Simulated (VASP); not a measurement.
# Si (Fd-3m) in VASP: further runs, part 2 of 2

VASP 6.6.1. Earlier steps stand in the parts before.

**3. G0W0 quasiparticle levels, PBE**

File POSCAR:

```
Si
1.0
    0.0000000000      2.7155000000      2.7155000000
    2.7155000000      0.0000000000      2.7155000000
    2.7155000000      2.7155000000      0.0000000000
Si
2
Direct
    0.0000000000      0.0000000000      0.0000000000
    0.2500000000      0.2500000000      0.2500000000
```

File INCAR.step1:

```
PREC = Accurate
ENCUT = 500
EDIFF = 1E-8
ISMEAR = 0
SIGMA = 0.01
LREAL = F
LASPH = T
NELM = 100
ALGO = Normal
LWAVE = T
LCHARG = F
GGA = PE
```

File INCAR.step2:

```
PREC = Accurate
ENCUT = 500
EDIFF = 1E-8
ISMEAR = 0
SIGMA = 0.01
LREAL = F
LASPH = T
NELM = 1
ALGO = Exact
LWAVE = T
LCHARG = F
GGA = PE
NBANDS = 403
LOPTICS = T
ISTART = 1
```

File INCAR.step3:

```
PREC = Accurate
ENCUT = 500
EDIFF = 1E-8
ISMEAR = 0
SIGMA = 0.01
LREAL = F
LASPH = T
ALGO = EVGW0
LWAVE = F
LCHARG = F
GGA = PE
NELMGW = 1
NBANDS = 403
ENCUTGW = 180.0
NOMEGA = 48
PRECFOCK = Fast
ISTART = 1
NBANDSGW = 12
```

File KPOINTS:

```
Automatic mesh
0
Gamma
  2 2 2
```

Potentials or basis: VASP PAW PBE potentials, release 64 (Si_GW).

Command:

```console
> cat potpaw_PBE.64/Si_GW/POTCAR > POTCAR
> cp INCAR.step1 INCAR
> mpirun -np 1 vasp_std > vasp.out
> cp INCAR.step2 INCAR
> mpirun -np 1 vasp_std > vasp.out
> cp INCAR.step3 INCAR
> mpirun -np 1 vasp_std > vasp.out
```

OUTCAR:

```text
PREC = Accurate
   ENCUT = 500
   EDIFF = 1E-8
   ISMEAR = 0
   LREAL = F
   LASPH = T
   GGA = PE
   NELMGW = 1
   ENCUTGW = 180.0
   PRECFOCK = Fast
   ISTART = 1

 ion  position               nearest neighbor table
   1  0.000  0.000  0.000-   2 2.35   2 2.35   2 2.35   2 2.35
   2  0.250  0.250  0.250-   1 2.35   1 2.35   1 2.35   1 2.35

  LATTYP: Found a face centered cubic cell.
 ALAT       =     5.4310000000

  Lattice vectors:

 A1 = (   0.0000000000,   2.7155000000,   2.7155000000)
 A2 = (   2.7155000000,   0.0000000000,   2.7155000000)
 A3 = (   2.7155000000,   2.7155000000,   0.0000000000)

Analysis of symmetry for initial positions (statically):
=====================================================================
 Subroutine PRICEL returns:
 Original cell was already a primitive cell.

 Routine SETGRP: Setting up the symmetry group for a
 face centered cubic supercell.

 Subroutine GETGRP returns: Found 48 space group operations
 (whereof 24 operations were pure point group operations)
 out of a pool of 48 trial point group operations.

The static configuration has the point symmetry T_d .
 The point group associated with its full space group is O_h .

Analysis of symmetry for dynamics (positions and initial velocities):
=====================================================================
 Subroutine PRICEL returns:
 Original cell was already a primitive cell.

 Routine SETGRP: Setting up the symmetry group for a
 face centered cubic supercell.

 Subroutine GETGRP returns: Found 48 space group operations
 (whereof 24 operations were pure point group operations)
 out of a pool of 48 trial point group operations.

The dynamic configuration has the point symmetry T_d .
 The point group associated with its full space group is O_h .

 Subroutine INISYM returns: Found 48 space group operations
 (whereof 24 operations are pure point group operations),
 and found     1 'primitive' translations

----------------------------------------------------------------------------------------

                                     Primitive cell

  volume of cell :      40.0479

  direct lattice vectors                    reciprocal lattice vectors
     0.000000000  2.715500000  2.715500000    -0.184128153  0.184128153  0.184128153
     2.715500000  0.000000000  2.715500000     0.184128153 -0.184128153  0.184128153
     2.715500000  2.715500000  0.000000000     0.184128153  0.184128153 -0.184128153

  length of vectors
     3.840296929  3.840296929  3.840296929     0.318919316  0.318919316  0.318919316

  position of ions in fractional coordinates (direct lattice)
     0.000000000  0.000000000  0.000000000
     0.250000000  0.250000000  0.250000000

  ion indices of the primitive-cell ions
   primitive index   ion index
                 1           1
                 2           2

----------------------------------------------------------------------------------------

 KPOINTS: Automatic mesh

Automatic generation of k-mesh.
 Grid dimensions read from file:
 generate k-points for:    2    2    2

 Generating k-lattice:

  Cartesian coordinates                     Fractional coordinates (reciprocal lattice)
    -0.092064077  0.092064077  0.092064077     0.500000000  0.000000000  0.000000000
     0.092064077 -0.092064077  0.092064077     0.000000000  0.500000000  0.000000000
     0.092064077  0.092064077 -0.092064077     0.000000000  0.000000000  0.500000000

  Length of vectors
     0.159459658  0.159459658  0.159459658

  Shift w.r.t. Gamma in fractional coordinates (k-lattice)
     0.000000000  0.000000000  0.000000000

 Subroutine IBZKPT returns following result:
 ===========================================

 Found      3 irreducible k-points:

 Following reciprocal coordinates:
            Coordinates               Weight
  0.000000  0.000000  0.000000      1.000000
  0.500000  0.000000  0.000000      4.000000
  0.500000  0.500000  0.000000      3.000000
   k-points           NKPTS =      3   k-points in BZ     NKDIM =      8   number of bands    NBANDS=    403
   number of dos      NEDOS =    301   number of ions     NIONS =      2
   total plane-waves  NPLWV =  21952
   dimension x,y,z NGX =    28 NGY =   28 NGZ =   28
   dimension x,y,z NGXF=    56 NGYF=   56 NGZF=   56
   ions per type =               2
   NGX,Y,Z   is equivalent  to a cutoff of  12.12, 12.12, 12.12 a.u.
   NGXF,Y,Z  is equivalent  to a cutoff of  24.24, 24.24, 24.24 a.u.
 SYSTEM =  unknown system
   PREC   = accura    normal or accurate (medium, high low for compatibility)
   ISTART =      1    job   : 0-new  1-cont  2-samecut
   ICHARG =      0    charge: 1-file 2-atom 10-const
   ISPIN  =      1    spin polarized calculation?
   LNONCOLLINEAR =      F non collinear calculations
   LSORBIT =      F    spin-orbit coupling
   LASPH  =      T    aspherical Exc in radial PAW
   ENCUT  =  500.0 eV  36.75 Ry    6.06 a.u.   7.00  7.00  7.00*2*pi/ulx,y,z
   NELM   =     60;   NELMIN=  2; NELMDL=  0     # of ELM steps
   EDIFF  = 0.1E-07   stopping-criterion for ELM
   LREAL  =      F    real-space projection
   EDIFFG = 0.1E-06   stopping-criterion for IOM
   NSW    =      0    number of steps for IOM
   IBRION =     -1    ionic relax: 0-MD 1-quasi-New 2-CG
   NFREE  =      0    steps in history (QN), initial steepest desc. (CG)
   ISIF   =      0    stress and relaxation
   ISYM   =      3    0-nonsym 1-usesym 2-fastsym
   POTIM  = 0.5000    time-step for ionic-motion
   TEBEG  =    0.0;   TEEND  =   0.0 temperature during run
   PSTRESS=    0.0 pullay stress
   NELECT =       8.0000    total number of electrons
   NUPDOWN=      -1.0000    fix difference up-down
   EMIN   =  10.00;   EMAX   =-10.00  energy-range for DOS
   EFERMI =   0.00;   METHOD = LEGACY
   ISMEAR =     0;   SIGMA  =   0.01  broadening in eV -4-tet -1-fermi 0-gaus
   EFERMI_NEDOS =   21; number of points for ismear=-14 and -15
   IALGO  =     38    algorithm
   IMIX   =      4    mixing-type and parameters
     AMIX     =   0.40;   BMIX     =  1.00
     AMIX_MAG =   1.60;   BMIX_MAG =  1.00
  volume/ion in A,a.u.               =      20.02       135.13
  Fermi-wavevector in a.u.,A,eV,Ry     =   0.956999  1.808467 12.460868  0.915848
  Thomas-Fermi vector in A             =   2.085978
   LORBIT       =      0    0 simple, 1 ext, 2 COOP (PROOUT), +10 PAW based schemes
   GGA     = PE    functional components
   LHFCALC =     T    Hartree Fock is set to
   PRECFOCK=fast      Normal, Fast or Accurate (Low or Medium for compatibility)
   ENCUT4O =  -1.0   cutoff for four orbital integrals eV
   NKREDX  =     1    reduce k-point grid by
   NKREDY  =     1    reduce k-point grid by
   NKREDZ  =     1    reduce k-point grid by
   AEXX    =    1.0000 exact exchange contribution
   HFSCREEN=    0.0000 screening length (either q_TF or 0.3 A-1)
   HFSCREENC=   0.0000 screening length for correlation (either q_TF or 0.3 A-1)
   ENCUTFOCK=  -1.0 apply spherical cutoff to Coloumb kernel
   IVDW    =     0    specifies the selected vdW correction
   LEPSILON=     F    determine dielectric tensor
   LRPA    =     F    only Hartree local field effects (RPA)
   LRPAFORCE           =     F    calculate RPA forces
   ENCUTGW             = 180.0    cutoff for response function in eV
   ENCUTGWSOFT         = 144.0    soft cutoff for Coulomb kernel in GW response function in eV
   ENCUTLF             =  -1.0    cutoff for local field effects
   NELMGW              =     1    number of iterations in solving QP/BSE equation
   NELMHF              =     1    number of iterations in the inner HF iteration
   NKREDLFX            =     1    NKREDLFY  =   1   NKREDLFZ  =   1
 non-spin polarized calculation
 Gauss-broadening in eV      SIGMA  =   0.01
  energy-cutoff  :      500.00
  volume of cell :       40.05
 maximum number of plane-waves:      1034
 NGX is ok and might be reduce to    28
  NGX = 16; NGY = 16; NGZ = 16
   NGX = 13   NGY = 13   NGZ = 13
 maximum number of plane-waves:       229

 QP shifts <psi_nk| G(iteration)W_0 |psi_nk>: iteration 1
 for sc-GW calculations column KS-energies equals QP-energies in previous step
 and V_xc(KS)=  KS-energies - (<T + V_ion + V_H > + <T+V_H+V_ion>^1  + <V_x>^1)

 k-point   1 :       0.0000    0.0000    0.0000
  band No.  KS-energies  QP-energies   sigma(KS)   V_xc(KS)     V^pw_x(r,r')   Z            occupation Imag(sigma)

      1      -6.2523      -6.8438     -11.2767     -10.4223     -17.3022       0.6923       2.0000       1.1154
      2       5.7662       4.9835     -12.4782     -11.5012     -14.4069       0.8012       2.0000       0.0402
      3       5.7662       4.9835     -12.4782     -11.5012     -14.4069       0.8012       2.0000       0.0402
      4       5.7662       4.9835     -12.4782     -11.5012     -14.4069       0.8012       2.0000       0.0402
      5       8.2067       8.1530     -10.1021     -10.0346      -4.8654       0.7953       0.0000      -0.1269
      6       8.2067       8.1530     -10.1021     -10.0346      -4.8654       0.7953       0.0000      -0.1269
      7       8.2067       8.1530     -10.1021     -10.0346      -4.8654       0.7953       0.0000      -0.1269
      8       9.1468       9.2418     -10.8719     -10.9915      -4.9592       0.7944       0.0000      -0.2275
      9      13.3439      13.4902      -9.8086      -9.9966      -4.0787       0.7781       0.0000      -0.1439
     10      13.3439      13.4902      -9.8086      -9.9966      -4.0787       0.7781       0.0000      -0.1439
     11      13.7197      13.1090      -8.1340      -7.3707      -2.3010       0.8002       0.0000      -0.3075
     12      16.8538      16.3677      -8.6901      -8.0838      -2.0004       0.8018       0.0000      -0.6552

 k-point   2 :       0.5000    0.0000    0.0000
  band No.  KS-energies  QP-energies   sigma(KS)   V_xc(KS)     V^pw_x(r,r')   Z            occupation Imag(sigma)
[... 17 lines left out ...]
      1      -2.0869      -2.9264     -11.9495     -10.8767     -15.9723       0.7826       2.0000       0.5106
      2      -2.0869      -2.9264     -11.9495     -10.8767     -15.9723       0.7826       2.0000       0.5106
      3       2.8486       2.0879     -11.6182     -10.6595     -14.0058       0.7935       2.0000       0.1032
      4       2.8486       2.0879     -11.6182     -10.6595     -14.0058       0.7935       2.0000       0.1032
      5       6.3629       6.1232      -9.0921      -8.7948      -4.1873       0.8064       0.0000      -0.0961
      6       6.3629       6.1232      -9.0921      -8.7948      -4.1873       0.8064       0.0000      -0.0961
      7      15.8158      15.9443     -10.5394     -10.7100      -3.6953       0.7538       0.0000      -0.4622
      8      15.8158      15.9443     -10.5394     -10.7100      -3.6953       0.7538       0.0000      -0.4622
      9      16.7051      16.6811     -10.5731     -10.5429      -4.2516       0.7985       0.0000      -0.4067
     10      16.7051      16.6811     -10.5731     -10.5429      -4.2516       0.7985       0.0000      -0.4067
     11      18.1509      18.1793     -10.0781     -10.1130      -3.3531       0.8135       0.0000      -0.6117
     12      18.1509      18.1793     -10.0781     -10.1130      -3.3531       0.8135       0.0000      -0.6117
```

It took 27 s on 1 thread of AMD EPYC 9R45 (Zen 5), shared host; peak memory 0.23 GiB.

What came out:

* Quasiparticle gap: 1.14 eV
* Least direct quasiparticle gap: 3.17 eV
* Band gap of the starting levels on the mesh: 0.60 eV
* Least direct gap of the starting levels on the mesh: 2.44 eV

Caveat: the k points lie up to 1.00 Å⁻¹ apart; screening cutoff and mesh are small and nothing is extrapolated, so the quasiparticle values aren't converged.

Refining the calculation:

The output of the VASP run above holds a warning:

```
Automatic setting of frequency mesh for GW failed. Frequency mesh
properly not suitable for determining QP energies. Consider
increasing number of kpoints.
```

The frequency grid, with NOMEGA = 48 and OMEGAMAX left to VASP, is too coarse for a Kohn–Sham gap of 0.60 eV. The warning speaks of k-points, but it appears when OMEGAMAX/NOMEGA is more than about half the Kohn–Sham gap, and a denser frequency grid ends it on the same k mesh.

So the calculation was run again with these lines in the INCAR, and nothing else changed:

```
NOMEGA = 112
OMEGAMAX = 30
```

The warning no longer appears. A third run, with NOMEGA = 208, tests whether that is enough.

|  | first run | second run | third run |
| --- | --- | --- | --- |
| quasiparticle gap (eV) | 1.14 | 1.09 | 1.15 |
| least direct quasiparticle gap (eV) | 3.17 | 3.12 | 3.21 |

The gap is not yet settled: the two finer grids differ by 0.06 eV. VASP's default broadening (CSHIFT) shrinks with the grid's spacing, so finer grids also sharpen the poles, and the three values, 1.09 to 1.15 eV, show the uncertainty from this source. The k mesh, the bands and the response cutoff are unchanged, so this says nothing about their convergence.

All runs used VASP 6.6.1, the later ones in a build with local bug fixes that don't change this comparison. The second took 25 s on one core of an Intel Xeon 6975P-C, on a shared host.
